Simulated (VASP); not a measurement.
# Adsorption of I2 on the (1 1 0) face of CaF2, part 2 of 11

Does I2 stick to the (1 1 0) face of CaF2, and does it stay whole? The molecule starts over a bridge site, tilted. The start is a cell from a database of measured crystal structures.

VASP 6.6.1, plane waves and PAW; the level of theory is named at each step.

So far: Set-up; Relaxing the slab.

**2. Relaxing the slab (continued)**

Level of this step: r2SCAN; plane waves and PAW (Ca_pv, F) (VASP).

Relaxation path:

| step | energy less that of the first step (eV) | largest force (eV/Å) |
| --- | --- | --- |
| 1 | 0.0000 | 1.3365 |
| 2 | -0.1865 | 0.7493 |
| 3 | -0.2732 | 0.5457 |
| 4 | -0.2746 | 0.5639 |
| 5 | -0.3103 | 0.2077 |
| 6 | -0.3172 | 0.0986 |
| 7 | -0.3173 | 0.1056 |
| 8 | -0.3198 | 0.0504 |
| 9 | -0.3203 | 0.0274 |

The atoms that moved most (Å):

| atom | dx | dy | dz | length |
| --- | --- | --- | --- | --- |
| Ca7 | 0.000 | 0.000 | -0.137 | 0.137 |
| Ca8 | 0.000 | 0.000 | -0.137 | 0.137 |
| Ca5 | 0.000 | 0.000 | 0.091 | 0.091 |
| Ca6 | 0.000 | 0.000 | 0.091 | 0.091 |
| F24 | 0.000 | 0.070 | 0.022 | 0.074 |
| F23 | 0.000 | 0.070 | 0.022 | 0.074 |
| F22 | 0.000 | -0.070 | 0.022 | 0.074 |
| F21 | 0.000 | -0.070 | 0.022 | 0.074 |

Final coordinates:

```cif
data_structure
_symmetry_space_group_name_H-M 'P 1'
_symmetry_Int_Tables_number 1
_cell_length_a 7.7251
_cell_length_b 5.4625
_cell_length_c 25.6650
_cell_angle_alpha 90.000
_cell_angle_beta 90.000
_cell_angle_gamma 90.000
_cell_volume 1083.02
loop_
_atom_site_label
_atom_site_type_symbol
_atom_site_fract_x
_atom_site_fract_y
_atom_site_fract_z
_atom_site_occupancy
Ca1 Ca 0.25000 0.50000 0.29028 1
Ca2 Ca 0.75000 0.50000 0.29028 1
Ca3 Ca 0.50000 0.00000 0.36553 1
Ca4 Ca 0.00000 0.00000 0.36553 1
Ca5 Ca 0.75000 0.50000 0.44433 1
Ca6 Ca 0.25000 0.50000 0.44433 1
Ca7 Ca 0.00000 0.00000 0.51069 1
Ca8 Ca 0.50000 0.00000 0.51069 1
F9 F 0.50000 0.75000 0.29028 1
F10 F 0.00000 0.75000 0.29028 1
F11 F 0.50000 0.25000 0.29028 1
F12 F 0.00000 0.25000 0.29028 1
F13 F 0.75000 0.25000 0.36553 1
F14 F 0.25000 0.25000 0.36553 1
F15 F 0.75000 0.75000 0.36553 1
F16 F 0.25000 0.75000 0.36553 1
F17 F 0.00000 0.74888 0.44087 1
F18 F 0.50000 0.74888 0.44087 1
F19 F 0.00000 0.25112 0.44087 1
F20 F 0.50000 0.25112 0.44087 1
F21 F 0.25000 0.23714 0.51690 1
F22 F 0.75000 0.23714 0.51690 1
F23 F 0.25000 0.76286 0.51690 1
F24 F 0.75000 0.76286 0.51690 1
```

A gap read on the k-mesh alone can miss the band edges.

Numbers from this step:

| Quantity | Value |
| --- | --- |
| electronic cycles | 92 |
| electrons | 176 |
| free energy (TOTEN) | -203.7388 eV |
| Fermi energy | -4.632 eV |
| metallic | no |
| dipole moment | 0, 0, 0.1625 e·Å |
| gap on the k-mesh | 5.846 eV |
| least direct gap on the k-mesh | 5.846 eV |

The run ended after 9 ionic steps, 0.320 eV below its first step, once the forces on the free atoms met EDIFFG = -0.03.

VASP counts the dipole in electrons times Å, so a positive number points the physical dipole along −c.

**3. Potential and states of the slab**

A static run writes the electrostatic potential without exchange and correlation (LVHAR), which is flat in the vacuum and gives the level to count from. The dipole correction cancels the field that unlike faces would set up across the vacuum.

Contents of INCAR:

```
SYSTEM = CaF2
PREC = Normal
ENCUT = 400
EDIFF = 1E-06
NELM = 120
ISMEAR = 0
SIGMA = 0.05
LREAL = Auto
ALGO = Normal
METAGGA = R2SCAN
LASPH = .TRUE.
NBANDS = 140
LORBIT = 11
LWAVE = .FALSE.
LCHARG = .TRUE.
IDIPOL = 3
LDIPOL = .TRUE.
DIPOL = 0.5 0.5 0.403
LVHAR = .TRUE.
LVACPOTAV = .TRUE.
LELF = .TRUE.
NEDOS = 1500
```

Contents of POSCAR:

```
CaF2
1.0
    7.7251415845      0.0000000000      0.0000000000
    0.0000000000      5.4625000000      0.0000000000
    0.0000000000      0.0000000000     25.6649561883
Ca F
8 16
Direct
    0.2500000000      0.5000000000      0.2902790900
    0.7500000000      0.5000000000      0.2902790900
    0.5000000000      0.0000000000      0.3655289900
    0.0000000000      0.0000000000      0.3655289900
    0.7500000000      0.5000000000      0.4443259747
    0.2500000000      0.5000000000      0.4443259747
    0.0000000000      0.0000000000      0.5106866315
    0.5000000000      0.0000000000      0.5106866315
    0.5000000000      0.7500000000      0.2902790900
    0.0000000000      0.7500000000      0.2902790900
    0.5000000000      0.2500000000      0.2902790900
    0.0000000000      0.2500000000      0.2902790900
    0.7500000000      0.2500000000      0.3655289900
    0.2500000000      0.2500000000      0.3655289900
    0.7500000000      0.7500000000      0.3655289900
    0.2500000000      0.7500000000      0.3655289900
    0.0000000000      0.7488802941      0.4408737186
    0.5000000000      0.7488802941      0.4408737186
    0.0000000000      0.2511197059      0.4408737186
    0.5000000000      0.2511197059      0.4408737186
    0.2500000000      0.2371365437      0.5169037253
    0.7500000000      0.2371365437      0.5169037253
    0.2500000000      0.7628634563      0.5169037253
    0.7500000000      0.7628634563      0.5169037253
```

Contents of KPOINTS:

```
Automatic mesh
0
Gamma
2 3 1
0 0 0
```

PAW data sets: Ca_pv and F (PBE family, release 64).

Run with:

```console
mpirun -np 4 vasp_std
```

What it wrote:

```text
[banner, memory and clock lines left out]
running    4 mpi-ranks, on    1 nodes
 distrk:  each k-point on    4 cores,    1 groups
 distr:  one band on    1 cores,    4 groups

 POSCAR found type information on POSCAR CaF
 POSCAR found :  2 types and      24 ions
 [... a notice as in an earlier step ...]

 LDA part: xc-table for (None), standard interpolation
 POSCAR, INCAR and KPOINTS ok, starting setup
 FFT: planning ... GRIDC
 FFT: planning ... GRID_SOFT
 FFT: planning ... GRID
 WAVECAR not read
 entering main loop
       N       E                     dE             d eps       ncg     rms          rms(c)
DAV:   1     0.324068818759E+04    0.32407E+04   -0.52202E+04  1448   0.121E+03
DAV:   2     0.102784339219E+04   -0.22128E+04   -0.19453E+04  1224   0.422E+02
DAV:   3    -0.707964387083E+02   -0.10986E+04   -0.10423E+04  1428   0.246E+02
[... 13 lines left out ...]
DAV:  17    -0.203735092920E+03   -0.39711E-02   -0.12278E-03  1528   0.119E-01    0.508E-02
DAV:  18    -0.203737012492E+03   -0.19196E-02   -0.77454E-04  1752   0.130E-01    0.357E-02
DAV:  19    -0.203738123582E+03   -0.11111E-02   -0.27919E-04  1656   0.699E-02    0.363E-02
DAV:  20    -0.203738500050E+03   -0.37647E-03   -0.84979E-05  1696   0.392E-02    0.146E-02
DAV:  21    -0.203738644752E+03   -0.14470E-03   -0.23029E-05  1544   0.190E-02    0.787E-03
DAV:  22    -0.203738730011E+03   -0.85258E-04   -0.15942E-05  1328   0.162E-02    0.341E-03
DAV:  23    -0.203738758704E+03   -0.28693E-04   -0.38778E-06  1256   0.105E-02    0.282E-03
DAV:  24    -0.203738770008E+03   -0.11304E-04   -0.22625E-06  1184   0.757E-03    0.292E-03
DAV:  25    -0.203738782513E+03   -0.12505E-04   -0.14768E-06  1016   0.718E-03    0.110E-03
DAV:  26    -0.203738784708E+03   -0.21954E-05   -0.17893E-06  1040   0.617E-03    0.220E-03
DAV:  27    -0.203738774903E+03    0.98056E-05   -0.62036E-07  1024   0.452E-03    0.959E-04
DAV:  28    -0.203738770113E+03    0.47898E-05   -0.97951E-07   976   0.431E-03    0.103E-03
DAV:  29    -0.203738772464E+03   -0.23512E-05   -0.57041E-07  1072   0.396E-03    0.445E-04
DAV:  30    -0.203738769281E+03    0.31834E-05   -0.22967E-07   928   0.210E-03    0.343E-04
DAV:  31    -0.203738777487E+03   -0.82062E-05   -0.10134E-07   928   0.170E-03    0.244E-04
DAV:  32    -0.203738787269E+03   -0.97825E-05   -0.72849E-08   848   0.140E-03    0.116E-04
DAV:  33    -0.203738787839E+03   -0.56987E-06   -0.55138E-08   912   0.101E-03
|                                                                             |
|           W    W    AA    RRRRR   N    N  II  N    N   GGGG   !!!           |
|           W    W   A  A   R    R  NN   N  II  NN   N  G    G  !!!           |
|           W    W  A    A  R    R  N N  N  II  N N  N  G       !!!           |
|           W WW W  AAAAAA  RRRRR   N  N N  II  N  N N  G  GGG   !            |
|           WW  WW  A    A  R   R   N   NN  II  N   NN  G    G                |
|           W    W  A    A  R    R  N    N  II  N    N   GGGG   !!!           |
|                                                                             |
|     Did not find any points to average over, which means that no vacuum     |
|     field-free region was found. Please increase the size of  your cell     |
|     in the dimension of the dipole correction to obtain accurate            |
|     workfunction values.                                                    |
|                                                                             |

   1 F= -.20373879E+03 E0= -.20373879E+03  d E =-.192268E-10
```

Wall time 10 min (4 MPI ranks of Intel Xeon Platinum 8488C (Sapphire Rapids), shared host); peak memory 1 GiB; 40 min of CPU time.

Parts of OUTCAR (step 3):

```text
 Subroutine GETGRP returns: Found  4 space group operations
 (whereof  4 operations were pure point group operations)

The static configuration has the point symmetry C_2v.

 Found      4 irreducible k-points:

   k-points           NKPTS =      4   k-points in BZ     NKDIM =      4   number of bands    NBANDS=    140

   NELECT =     176.0000    total number of electrons

 dipolmoment           0.000000      0.000000      0.164463 electrons x Angstroem

 E-fermi :  -4.6773

 k-point     1 :       0.0000    0.0000    0.0000
  band No.  band energies     occupation
    ...
     84      -5.4857      2.00000
     85      -5.0430      2.00000
     86      -4.9857      2.00000
     87      -4.9505      2.00000
     88      -4.8970      2.00000
     89       0.9421      0.00000
     90       1.5733      0.00000
     91       1.7889      0.00000
     92       2.5603      0.00000
     93       2.7082      0.00000
    ...

 k-point     2 :       0.5000    0.0000    0.0000
  band No.  band energies     occupation
    ...
     84      -5.5145      2.00000
     85      -4.9838      2.00000
     86      -4.9838      2.00000
     87      -4.9335      2.00000
     88      -4.9335      2.00000
     89       1.5400      0.00000
     90       1.5400      0.00000
     91       2.1836      0.00000
     92       2.1836      0.00000
     93       2.4176      0.00000
    ...

  Total      -29.9370550    -19.2270583    -20.7717140      0.0000000      0.0000000      0.0000000
  in kB      -44.2875068    -28.4436287    -30.7287216      0.0000000      0.0000000      0.0000000
  external PRESSURE =     -34.4866191 kB  Pullay stress =       0.0000000 kB

 POSITION                                       TOTAL-FORCE (eV/Angst)
 -----------------------------------------------------------------------------------
      1.93129      2.73125      7.45000        -0.000000     -0.000000      1.408583
      5.79386      2.73125      7.45000        -0.000000     -0.000000      1.408583
      3.86257      0.00000      9.38129        -0.000000     -0.000000     -0.636680
      0.00000      0.00000      9.38129        -0.000000     -0.000000     -0.636680
      5.79386      2.73125     11.40361        -0.000000     -0.000000     -0.016642
      1.93129      2.73125     11.40361        -0.000000     -0.000000     -0.016642
      0.00000      0.00000     13.10675        -0.000000     -0.000000     -0.027479
      3.86257      0.00000     13.10675        -0.000000     -0.000000     -0.027479
      3.86257      4.09688      7.45000         0.000000     -0.586634     -0.386342
      0.00000      4.09688      7.45000         0.000000     -0.586634     -0.386342
      3.86257      1.36563      7.45000         0.000000      0.586634     -0.386342
      0.00000      1.36563      7.45000         0.000000      0.586634     -0.386342
      5.79386      1.36563      9.38129        -0.000000      0.146257      0.044018
      1.93129      1.36563      9.38129         0.000000      0.146257      0.044018
      5.79386      4.09688      9.38129         0.000000     -0.146257      0.044018
      1.93129      4.09688      9.38129        -0.000000     -0.146257      0.044018
      0.00000      4.09076     11.31500        -0.000000     -0.023822      0.005492
      3.86257      4.09076     11.31500        -0.000000     -0.023822      0.005492
      0.00000      1.37174     11.31500        -0.000000      0.023822      0.005492
      3.86257      1.37174     11.31500        -0.000000      0.023822      0.005492
      1.93129      1.29536     13.26631        -0.000000      0.004182     -0.027059
      5.79386      1.29536     13.26631        -0.000000      0.004182     -0.027059
      1.93129      4.16714     13.26631        -0.000000     -0.004182     -0.027059
      5.79386      4.16714     13.26631         0.000000     -0.004182     -0.027059
 -----------------------------------------------------------------------------------
    total drift:                                0.000000      0.000000     -0.246942

  FREE ENERGIE OF THE ION-ELECTRON SYSTEM (eV)
  ---------------------------------------------------
  free  energy   TOTEN  =      -203.7387878393 eV

  energy  without entropy=     -203.7387878393  energy(sigma->0) =     -203.73878784

 vacuum level on the upper side and lower side of the slab         2.099         1.393

 total charge
# of ion       s       p       d       tot
------------------------------------------
    1        0.181   6.139   0.434   6.754
    2        0.181   6.139   0.434   6.754
    3        0.201   6.176   0.499   6.876
    4        0.201   6.176   0.499   6.876
    5        0.197   6.171   0.486   6.853
    6        0.197   6.171   0.486   6.853
    7        0.206   6.173   0.524   6.903
    8        0.206   6.173   0.524   6.903
    9        1.770   4.410   0.000   6.180
   10        1.770   4.410   0.000   6.180
   11        1.770   4.410   0.000   6.180
   12        1.770   4.410   0.000   6.180
   13        1.771   4.429   0.000   6.200
   14        1.771   4.429   0.000   6.200
   15        1.771   4.429   0.000   6.200
   16        1.771   4.429   0.000   6.200
   17        1.772   4.440   0.000   6.212
   18        1.772   4.440   0.000   6.212
   19        1.772   4.440   0.000   6.212
   20        1.772   4.440   0.000   6.212
   21        1.771   4.416   0.000   6.187
   22        1.771   4.416   0.000   6.187
   23        1.771   4.416   0.000   6.187
   24        1.771   4.416   0.000   6.187
--------------------------------------------------
tot         29.903 120.095   3.886 153.884

[... 5 parts as in an earlier step ...]

[... 4 further parts left out ...]
```

Numbers from this step:

* electronic cycles: 33
* Fermi energy: -4.677 eV
* dipole moment: 0, 0, 0.1645 e·Å
* vacuum levels: 2.099, 1.393 eV
* ionisation potentials of the upper and lower face: 6.996, 6.29 eV
* electron affinities of the upper and lower face: 1.157, 0.4509 eV
* gap on the k-mesh: 5.839 eV
* least direct gap on the k-mesh: 5.839 eV

The density of states has structure finer than the step of the table below, so its rows give means over 1 eV, whole bins alone (the curve runs from -12.0 to 12.9 eV). Peaks (eV: height): total -2.4: 65.2, -1.9: 60.5, -1.8: 64.9, -0.8: 75.7; Ca s 10.2: 7.42, 10.5: 9.57, 10.8: 8.76, 11.0: 23.5; Ca d 8.9: 28.5, 9.5: 35.1, 10.0: 30.9, 10.5: 29.0; F p -2.4: 45.5, -1.8: 46.3, -1.2: 44.9, -0.8: 59.1.

The density of states by energy, zero at the valence-band top; means over each step; values in states/eV/cell:

| energy (eV) | total | Ca s | Ca d | F p |
| --- | --- | --- | --- | --- |
| -4 | 0 | 0 | 0 | 0 |
| -3 | 11.6 | 0.497 | 0.588 | 7.80 |
| -2 | 37.1 | 0.755 | 1.80 | 26.3 |
| -1 | 41.6 | 0.175 | 1.13 | 32.0 |
| 0 | 5.82 | 0.00464 | 0.0826 | 4.65 |
| 1 | 0 | 0 | 0 | 0 |
| 2 | 0 | 0 | 0 | 0 |
| 3 | 0 | 0 | 0 | 0 |
| 4 | 0 | 0 | 0 | 0 |
| 5 | 0 | 0 | 0 | 0 |
| 6 | 1.78 | 0.179 | 0.0717 | 0.0394 |
| 7 | 5.08 | 0.381 | 0.236 | 0.0841 |
| 8 | 15.5 | 0.747 | 5.32 | 0.669 |
| 9 | 30.1 | 1.19 | 15.9 | 0.961 |
| 10 | 37.7 | 3.03 | 22.2 | 0.751 |
| 11 | 13.8 | 4.55 | 8.69 | 0.632 |
| 12 | 0 | 0 | 0 | 0 |

The planar average of the electrostatic potential oscillates, so the rows of the table below give means over windows of 1.94 Å about each position, cut where the curve ends. Its maxima inside the range that stand out by 2 % of the span (Å: eV): 8.5: 4.22, 10.4: 4.34, 12.3: 2.97, 22.7: 6.78. Its minima: 7.4: -3.60, 9.4: -3.73, 11.3: -4.11, 13.2: -3.49.

Zero at the Fermi level. The planar average of the electrostatic potential by height; means over each step:

| height (Å) | planar average of the electrostatic potential (eV) |
| --- | --- |
| 0.97 | 6.07 |
| 2.91 | 6.07 |
| 4.85 | 6.06 |
| 6.79 | 2.07 |
| 8.73 | 0.684 |
| 10.67 | 0.617 |
| 12.61 | 0.0666 |
| 14.55 | 5.71 |
| 16.49 | 6.78 |
| 18.43 | 6.78 |
| 20.37 | 6.78 |
| 22.31 | 6.71 |
| 24.25 | 6.08 |

Density of states in the PAW spheres, an atom over height of the layer and energy from the Fermi level.

Ten even steps from '_' (0.00 states/eV) to '@' (3.79 states/eV), each cell a mean:
```
____________
____________
..________..
==::______==
**==--____@@
::::--____++
======__..==
..----____::
__--@@....__
____--______
____________
____________
____________
____________
____________
____________
____________
____________
____________
____________
____________
____________
```
Columns: height of the layer (Å) from 7.5 to 13.3 (not evenly spaced); rows upwards: energy from the Fermi level (eV) from -7.9 to 0.5.

Force by atom:

| atom | x (eV/Å) | y (eV/Å) | z (eV/Å) | size |
| --- | --- | --- | --- | --- |
| Ca1 | 0.00 | 0.00 | 1.41 | 1.41 |
| Ca2 | 0.00 | 0.00 | 1.41 | 1.41 |
| Ca3 | 0.00 | 0.00 | -0.64 | 0.64 |
| Ca4 | 0.00 | 0.00 | -0.64 | 0.64 |
| Ca5 | 0.00 | 0.00 | -0.02 | 0.02 |
| Ca6 | 0.00 | 0.00 | -0.02 | 0.02 |
| Ca7 | 0.00 | 0.00 | -0.03 | 0.03 |
| Ca8 | 0.00 | 0.00 | -0.03 | 0.03 |
| F9 | 0.00 | -0.59 | -0.39 | 0.70 |
| F10 | 0.00 | -0.59 | -0.39 | 0.70 |
| F11 | 0.00 | 0.59 | -0.39 | 0.70 |
| F12 | 0.00 | 0.59 | -0.39 | 0.70 |
| F13 | 0.00 | 0.15 | 0.04 | 0.15 |
| F14 | 0.00 | 0.15 | 0.04 | 0.15 |
| F15 | 0.00 | -0.15 | 0.04 | 0.15 |
| F16 | 0.00 | -0.15 | 0.04 | 0.15 |
| F17 | 0.00 | -0.02 | 0.01 | 0.02 |
| F18 | 0.00 | -0.02 | 0.01 | 0.02 |
| F19 | 0.00 | 0.02 | 0.01 | 0.02 |
| F20 | 0.00 | 0.02 | 0.01 | 0.02 |
| F21 | 0.00 | 0.00 | -0.03 | 0.03 |
| F22 | 0.00 | 0.00 | -0.03 | 0.03 |
| F23 | 0.00 | 0.00 | -0.03 | 0.03 |
| F24 | 0.00 | 0.00 | -0.03 | 0.03 |

Valence density in the cb plane at fractional x = 0.000, with atoms of Ca and F within 0.2 Å of it. It is the smooth field of the valence electrons, not physical close to the nuclei.

Ten steps, logarithmic in the rise over the least value, from '0' (0 e/Å³) to '9' (12 e/Å³), each cell a mean:
```
00000000000000000001111257764112124677510000
00000000000000000013543245542245423555300000
00000000000000000136885212222478742222100000
00000000000000000137996310002589852100000000
00000000000000000136885200001478741000000000
00000000000000000013543100000245421000000000
00000000000000000001211000000012110000000000
00000000000000000001110000000011100000000000
00000000000000000012332100000123210000000000
00000000000000000025764200001367631000000000
00000000000000000137996210001489852000000000
00000000000000000137996311112489852111000000
00000000000000000025664224432357632344200000
00000000000000000012332256653223224666410000
00000000000000000000111367764111125777520000
```
Columns run along c (16.0 Å, from fractional 0.00 to 0.62 of the cell), rows up along b (5.5 Å). Atoms in or near the plane, at fractional coordinates: Ca at (0.37, 0.00), Ca at (0.51, 0.00), F at (0.29, 0.75), F at (0.29, 0.25), F at (0.44, 0.75), F at (0.44, 0.25).

Electrostatic potential energy in the cb plane at fractional x = 0.000, with atoms of Ca and F within 0.2 Å of it. With pseudopotentials it is smooth inside the atoms' cores, unlike the true potential.

Ten even steps from '0' (-46 eV) to '9' (3 eV), each cell a mean:
```
99999999999999999999997311368999741025789999
99999999999999999998898644578888864346889999
99999999999999999951289877788303887778899999
99999999999999999920069998997001898889999999
99999999999999999951289999998313999999999999
99999999999999999998899999999888999999999999
99999999999999999999999999999999999999999999
99999999999999999999999999999999999999999999
99999999999999999999999999999999999999999999
99999999999999999974599999999646999999999999
99999999999999999930079999998101899999999999
99999999999999999930069888898101888888999999
99999999999999999985688755688646876567899999
99999999999999999999997422478999852136789999
99999999999999999999996300268999740014789999
```
Columns run along c (16.0 Å, from fractional 0.02 to 0.64 of the cell; values clipped at the 3rd and 97th percentile), rows up along b (5.5 Å). Atoms in or near the plane, at fractional coordinates: Ca at (0.37, 0.00), Ca at (0.51, 0.00), F at (0.29, 0.75), F at (0.29, 0.25), F at (0.44, 0.75), F at (0.44, 0.25).

**Correction: too few bands for the density of states**

The density-of-states run in step 3 has 140 bands, 52 more than its electrons fill. That is enough for the energy, but a density of states only holds the bands that were computed. Where they run out the curve falls to zero, though the cell has states there, and VASP doesn't warn of that.

Below, "first run" is the density-of-states run in step 3. The reruns have more bands, on the first run's k mesh, so they test the bands alone. Changes from the first run's INCAR to the rerun's:

```diff
-NBANDS = 140
+NBANDS = 248
-LELF = .TRUE.
+KPAR = 2
```

KPAR sets how the ranks divide the work, and VASP may round the number of bands up to suit it. Started by `mpirun -np 8 vasp_std`, the last run ends with:

```text
DAV:  24    -0.203738777616E+03   -0.95496E-05   -0.93817E-07  1920   0.255E-03    0.117E-03
DAV:  25    -0.203738774619E+03    0.29966E-05   -0.69538E-07  1904   0.197E-03    0.452E-04
DAV:  26    -0.203738773945E+03    0.67488E-06   -0.75664E-07  1880   0.210E-03
```

The runs side by side (densities are for the whole cell, with energies counted from the valence-band top):

| run | bands | mean density of states from 10 to 11 eV (states/eV) | mean density of states from 11 to 12 eV (states/eV) | mean density of states from 12 to 13 eV (states/eV) | wall time |
| --- | --- | --- | --- | --- | --- |
| first run | 140 | 29.2 | 2.8 | 0.0 | 10 min on 4 ranks |
| test | 192 | 32.9 | 43.2 | 20.6 | 6.4 min on 8 ranks |
| rerun | 248 | 32.6 | 43.5 | 20.7 | 7.5 min on 8 ranks |

The last two rows agree within 0.4 states/eV, so the tabulated values have converged to about that. The first run was on 4 MPI ranks of Intel Xeon Platinum 8488C (Sapphire Rapids), shared host. The later ones used another build of VASP 6.6.1, on AMD EPYC (Zen 3) in virtual machines on shared hosts.

The mean density of states from 10 to 11 eV goes from 29.2 to 32.6 states/eV (+11.4 %), the mean density of states from 11 to 12 eV goes from 2.8 to 43.5 states/eV and the mean density of states from 12 to 13 eV goes from 0.0 to 20.7 states/eV. The first run has enough bands up to roughly 10.5 eV. By 13 eV it lacks about 64 states of the cell, so its fall at the top, and any peak or share read in that range, come from the number of bands.

(Continued in part 3 of 11.)

[Lines on the potential files, build, host, timing and source positions are cut from VASP's logs without a mark.]

[Logs are printed without paths, hosts, clocks, repeated set-up lines and the standing remarks that a program may print on its own settings, such as how far it seeks lower states.]

[Hosts, paths, dates, database ids (printed as entryN), source tags and the programs' standing remarks are cut or masked in the printed files.]

[Runs that stopped without an error message from VASP are left out.]

[In band tables of VASP the shares of atoms and orbitals are scaled to a sum of 1 inside the atoms' spheres.]
